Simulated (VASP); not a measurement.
# NaCaF3 (Pm-3m) in VASP: notebook

The runs below take NaCaF3 through single point, with r2SCAN, PBE.

Program: VASP 6.6.1. These are calculated values, not measurements. Logs are shortened: lines on timing, memory, paths and dates and some standing lists are left out, and cuts for length are marked.

## 1. The cell of the first run

It takes space group Pm-3m (No. 221, cubic). Conventional cell: a = 4.466 Å, b = 4.466 Å, c = 4.466 Å, α = 90.00°, β = 90.00°, γ = 90.00°. Na (site symmetry m-3m) has 12 F at 3.16 Å and 8 Ca at 3.87 Å within 4.2 Å. Within 3.0 Å of Ca (site symmetry m-3m) lie 6 F at 2.23 Å. Within 3.0 Å of F (site symmetry 4/mmm) lie 2 Ca at 2.23 Å.

## 2. Single point, r2SCAN (17.82 Å³/atom)

Contents of POSCAR:

```
NaCaF3
1.0
    4.4664803566      0.0000000000      0.0000000000
    0.0000000000      4.4664803566      0.0000000000
    0.0000000000      0.0000000000      4.4664803566
Na Ca F
1 1 3
Direct
    0.0000000000      0.0000000000      0.0000000000
    0.5000000000      0.5000000000      0.5000000000
    0.5000000000      0.5000000000      0.0000000000
    0.5000000000      0.0000000000      0.5000000000
    0.0000000000      0.5000000000      0.5000000000
```

Contents of INCAR.step1:

```
SYSTEM = NaCaF3
PREC = Accurate
ENCUT = 660
ISMEAR = 0
SIGMA = 0.01
LREAL = .False.
LASPH = .True.
NELM = 120
NBANDS = 28
GGA = PE
ALGO = Normal
EDIFF = 1E-5
LWAVE = .True.
LCHARG = .False.
GGA_COMPAT = .False.
```

Contents of INCAR.step2:

```
SYSTEM = NaCaF3
PREC = Accurate
ENCUT = 660
EDIFF = 1E-6
ISMEAR = 0
SIGMA = 0.01
LREAL = .False.
LASPH = .True.
NELM = 120
ALGO = Normal
ISIF = 2
LWAVE = .False.
LCHARG = .True.
METAGGA = R2SCAN
LMIXTAU = .True.
LELF = .True.
LVHAR = .True.
NBANDS = 28
ISTART = 1
GGA_COMPAT = .False.
```

Contents of KPOINTS:

```
Automatic mesh
0
Gamma
  6 6 6
  0 0 0
```

Potentials or basis: VASP PAW PBE potentials, release 64 (Na_sv, Ca_sv, F).

Started as:

```bash
$ cat potpaw_PBE.64/Na_sv/POTCAR potpaw_PBE.64/Ca_sv/POTCAR potpaw_PBE.64/F/POTCAR > POTCAR
$ cp INCAR.step1 INCAR
$ mpirun -np 1 vasp_std > vasp.out
$ cp INCAR.step2 INCAR
$ mpirun -np 1 vasp_std > vasp.out
```

OUTCAR:

```text
SYSTEM = NaCaF3
   PREC = Accurate
   ENCUT = 660
   EDIFF = 1E-6
   ISMEAR = 0
   LREAL = .False.
   LASPH = .True.
   NELM = 120
   ISIF = 2
   METAGGA = R2SCAN
   ISTART = 1

 ion  position               nearest neighbor table
   1  0.000  0.000  0.000-
   2  0.500  0.500  0.500-   3 2.23   4 2.23   5 2.23   3 2.23   4 2.23   5 2.23
   3  0.500  0.500  0.000-   2 2.23   2 2.23
   4  0.500  0.000  0.500-   2 2.23   2 2.23
   5  0.000  0.500  0.500-   2 2.23   2 2.23

  LATTYP: Found a simple cubic cell.
 ALAT       =     4.4664803566

  Lattice vectors:

 A1 = (   4.4664803566,   0.0000000000,   0.0000000000)
 A2 = (   0.0000000000,   4.4664803566,   0.0000000000)
 A3 = (   0.0000000000,   0.0000000000,   4.4664803566)

Analysis of symmetry for initial positions (statically):
=====================================================================
 Subroutine PRICEL returns:
 Original cell was already a primitive cell.

 Routine SETGRP: Setting up the symmetry group for a
 simple cubic supercell.

 Subroutine GETGRP returns: Found 48 space group operations
 (whereof 48 operations were pure point group operations)
 out of a pool of 48 trial point group operations.

The static configuration has the point symmetry O_h .

Analysis of symmetry for dynamics (positions and initial velocities):
=====================================================================
 Subroutine PRICEL returns:
 Original cell was already a primitive cell.

 Routine SETGRP: Setting up the symmetry group for a
 simple cubic supercell.

 Subroutine GETGRP returns: Found 48 space group operations
 (whereof 48 operations were pure point group operations)
 out of a pool of 48 trial point group operations.

The dynamic configuration has the point symmetry O_h .

 Subroutine INISYM returns: Found 48 space group operations
 (whereof 48 operations are pure point group operations),
 and found     1 'primitive' translations

----------------------------------------------------------------------------------------

                                     Primitive cell

  volume of cell :      89.1038

  direct lattice vectors                    reciprocal lattice vectors
[... 85 lines left out ...]
   LASPH  =      T    aspherical Exc in radial PAW
   ENCUT  =  660.0 eV  48.51 Ry    6.96 a.u.   9.36  9.36  9.36*2*pi/ulx,y,z
   NELM   =    120;   NELMIN=  2; NELMDL=  0     # of ELM steps
   EDIFF  = 0.1E-05   stopping-criterion for ELM
   LREAL  =      F    real-space projection
   EDIFFG = 0.1E-04   stopping-criterion for IOM
   NSW    =      0    number of steps for IOM
   IBRION =     -1    ionic relax: 0-MD 1-quasi-New 2-CG
   NFREE  =      0    steps in history (QN), initial steepest desc. (CG)
   ISIF   =      2    stress and relaxation
   ISYM   =      2    0-nonsym 1-usesym 2-fastsym
   POTIM  = 0.5000    time-step for ionic-motion
   TEBEG  =    0.0;   TEEND  =   0.0 temperature during run
   PSTRESS=    0.0 pullay stress
   NELECT =      40.0000    total number of electrons
   NUPDOWN=      -1.0000    fix difference up-down
   EMIN   =  10.00;   EMAX   =-10.00  energy-range for DOS
   EFERMI =   0.00;   METHOD = LEGACY
   ISMEAR =     0;   SIGMA  =   0.01  broadening in eV -4-tet -1-fermi 0-gaus
   EFERMI_NEDOS =   21; number of points for ismear=-14 and -15
   IALGO  =     38    algorithm
   IMIX   =      4    mixing-type and parameters
     AMIX     =   0.40;   BMIX     =  1.00
     AMIX_MAG =   1.60;   BMIX_MAG =  1.00
  volume/ion in A,a.u.               =      17.82       120.26
  Fermi-wavevector in a.u.,A,eV,Ry     =   1.253515  2.368799 21.378819  1.571299
  Thomas-Fermi vector in A             =   2.387364
   LORBIT       =      0    0 simple, 1 ext, 2 COOP (PROOUT), +10 PAW based schemes
   METAGGA = R2SCAN    functional components
   LHFCALC =     F    Hartree Fock is set to
   AEXX    =    0.0000 exact exchange contribution
   IVDW    =     0    specifies the selected vdW correction
   LEPSILON=     F    determine dielectric tensor
   LRPA    =     F    only Hartree local field effects (RPA)
 non-spin polarized calculation
 Gauss-broadening in eV      SIGMA  =   0.01
  energy-cutoff  :      660.00
  volume of cell :       89.10
 maximum number of plane-waves:      3468
 NGX is ok and might be reduce to    40
   NGX = 19   NGY = 19   NGZ = 19

 number of electron      39.9999990 magnetization

 Free energy of the ion-electron system (eV)
  ---------------------------------------------------
  ext. energy  EPLUGINS =         0.00000000
  ---------------------------------------------------
  free energy    TOTEN  =       -37.27772045 eV

  energy without entropy =      -37.27772045  energy(sigma->0) =      -37.27772045

 E-fermi :  -2.9349     XC(G=0):  -8.2763

 val. band max:       -3.1480811442   @ k =   0.5000   0.5000   0.5000
 cond. band min:       2.5977953604   @ k =   0.0000   0.0000   0.0000
 fundamental gap:      5.7458765046
 Fermi energy:        -2.9349390857

 k-point     1 :       0.0000    0.0000    0.0000
  band No.  band energies     occupation
      1     -54.7081      2.00000
      2     -39.7633      2.00000
      3     -25.0943      2.00000
      4     -25.0943      2.00000
      5     -25.0943      2.00000
      6     -23.4945      2.00000
[... 609 lines left out ...]
     27       9.7030      0.00000
     28       9.7753      0.00000

------------------------ aborting loop because EDIFF is reached ----------------------------------------

  FORCE on cell =-STRESS in cart. coord.  units (eV):
  Direction    XX          YY          ZZ          XY          YZ          ZX
  --------------------------------------------------------------------------------------
  -------------------------------------------------------------------------------------
  Total       -2.0292857     -2.0292857     -2.0292857     -0.0000000      0.0000000      0.0000000
  in kB      -36.4886251    -36.4886251    -36.4886251     -0.0000000      0.0000000      0.0000000
  external PRESSURE =     -36.4886251 kB  Pullay stress =       0.0000000 kB

 VOLUME and BASIS-vectors are now :
 -----------------------------------------------------------------------------
  energy-cutoff  :      660.00
  volume of cell :       89.10
      direct lattice vectors                 reciprocal lattice vectors
     4.466480357  0.000000000  0.000000000     0.223889936  0.000000000  0.000000000
     0.000000000  4.466480357  0.000000000     0.000000000  0.223889936  0.000000000
     0.000000000  0.000000000  4.466480357     0.000000000  0.000000000  0.223889936

 POSITION                                       TOTAL-FORCE (eV/Angst)
 -----------------------------------------------------------------------------------
      0.00000      0.00000      0.00000         0.000000      0.000000      0.000000
      2.23324      2.23324      2.23324         0.000000      0.000000      0.000000
      2.23324      2.23324      0.00000         0.000000      0.000000      0.000000
      2.23324      0.00000      2.23324         0.000000      0.000000      0.000000
      0.00000      2.23324      2.23324         0.000000      0.000000      0.000000
 -----------------------------------------------------------------------------------
    total drift:                                0.000000      0.000000     -0.000000

  FREE ENERGIE OF THE ION-ELECTRON SYSTEM (eV)
  ---------------------------------------------------
  free  energy   TOTEN  =       -37.2777204458 eV

  energy  without entropy=      -37.2777204458  energy(sigma->0) =      -37.27772045
```

OUTCAR.step1:

```text
SYSTEM = NaCaF3
   PREC = Accurate
   ENCUT = 660
   ISMEAR = 0
   LREAL = .False.
   LASPH = .True.
[... 846 lines left out ...]
      2.23324      2.23324      0.00000         0.000000      0.000000      0.000000
      2.23324      0.00000      2.23324         0.000000      0.000000      0.000000
      0.00000      2.23324      2.23324         0.000000      0.000000      0.000000
 -----------------------------------------------------------------------------------
    total drift:                                0.000000      0.000000     -0.000000

  FREE ENERGIE OF THE ION-ELECTRON SYSTEM (eV)
  ---------------------------------------------------
  free  energy   TOTEN  =       -25.0027475809 eV

  energy  without entropy=      -25.0027475809  energy(sigma->0) =      -25.00274758
```

It took 4.6 min on 1 thread of AMD EPYC 7R43 (Zen 3), shared host; peak memory 0.26 GiB.

Results:

| Item | Value |
| --- | --- |
| Free energy | -37.2777 eV |
| Band gap on the k mesh | 5.75 eV (least direct gap 5.92 eV) |

Caveat: the cutoff is under 1.25 times the usual one of these potentials, so pressure, stress and relaxed cells hold a basis-set (Pulay) error; the PAW data sets were made with another functional, which shifts forces and pressure a little. A k mesh can miss the band edges.

## 3. Single point, PBE (16.87 Å³/atom)

This run uses another cell than the first one, of 16.87 Å³/atom.

Contents of INCAR:

```
ALGO     = Normal         # electronic algorithm
EDIFF    = 1E-6           # SCF threshold, eV
ENCUT    = 600            # plane-wave cutoff, eV
GGA      = PE             # functional
GGA_COMPAT= False        
ISIF     = 2              # what is computed and relaxed
ISMEAR   = 0              # smearing method
LASPH    = True           # aspherical terms in the spheres
LCHARG   = False          # write CHGCAR
LREAL    = False          # projectors in reciprocal space
LWAVE    = False          # write WAVECAR
NBANDS   = 28             # bands
NELM     = 120            # most SCF steps
PREC     = Accurate       # precision mode
SIGMA    = 0.01           # smearing width, eV
```

Contents of KPOINTS:

```
k-points
0
Gamma
  6 6 6
```

POSCAR, as its differences from that of step 2:

```diff
@@ -2,5 +2,5 @@
 1.0
-    4.4664803566      0.0000000000      0.0000000000
-    0.0000000000      4.4664803566      0.0000000000
-    0.0000000000      0.0000000000      4.4664803566
+    4.3854204894      0.0000000000      0.0000000000
+    0.0000000000      4.3854204894      0.0000000000
+    0.0000000000      0.0000000000      4.3854204894
 Na Ca F
```

Potentials or basis: VASP PAW PBE potentials, release 64 (Na_sv, Ca_sv, F).

Started as:

```bash
$ cat potpaw_PBE.64/Na_sv/POTCAR potpaw_PBE.64/Ca_sv/POTCAR potpaw_PBE.64/F/POTCAR > POTCAR
$ mpirun -np 1 vasp_std > vasp.out
```

It took 62 s on 1 thread of Intel Xeon Platinum 8488C (Sapphire Rapids), shared host; peak memory 0.23 GiB.

The run converged, but its numbers aren't listed here, since they failed a check.

Caveat: the cutoff lies under the usual one of these potentials, which adds a basis-set error.

[end of part 1 of 2]

Follow-up:

There is a fault in the input of one of the VASP runs behind these results (NaCaF3, r2SCAN, 6×6×6 mesh, Na_sv Ca_sv). ENCUT = 660 eV leaves little margin over the default cutoff (ENMAX) of the Na_sv potential. An incomplete basis shows most in the stress, where it acts as a false pressure (Pulay stress), and so also in a relaxed cell. The usual choice for stresses is about 1.3 times the largest ENMAX.

So the calculation was run again with this line in the INCAR, all else as before:

```
ENCUT = 840
```

|  | first run | second run |
| --- | --- | --- |
| pressure (GPa) | -3.65 | -2.34 |
| gap on the k mesh (eV) | 5.75 | 5.75 |

With the change the pressure rises by 1.31 GPa. As far as this setting goes, the second run's values are the better ones. The other settings and the input cell are as before, and weren't tested.

Both runs used VASP 6.6.1, the later one in a build with local bug fixes that don't change this comparison. The second took 147 s on one core of an Intel Xeon 6975P-C, on a shared host.
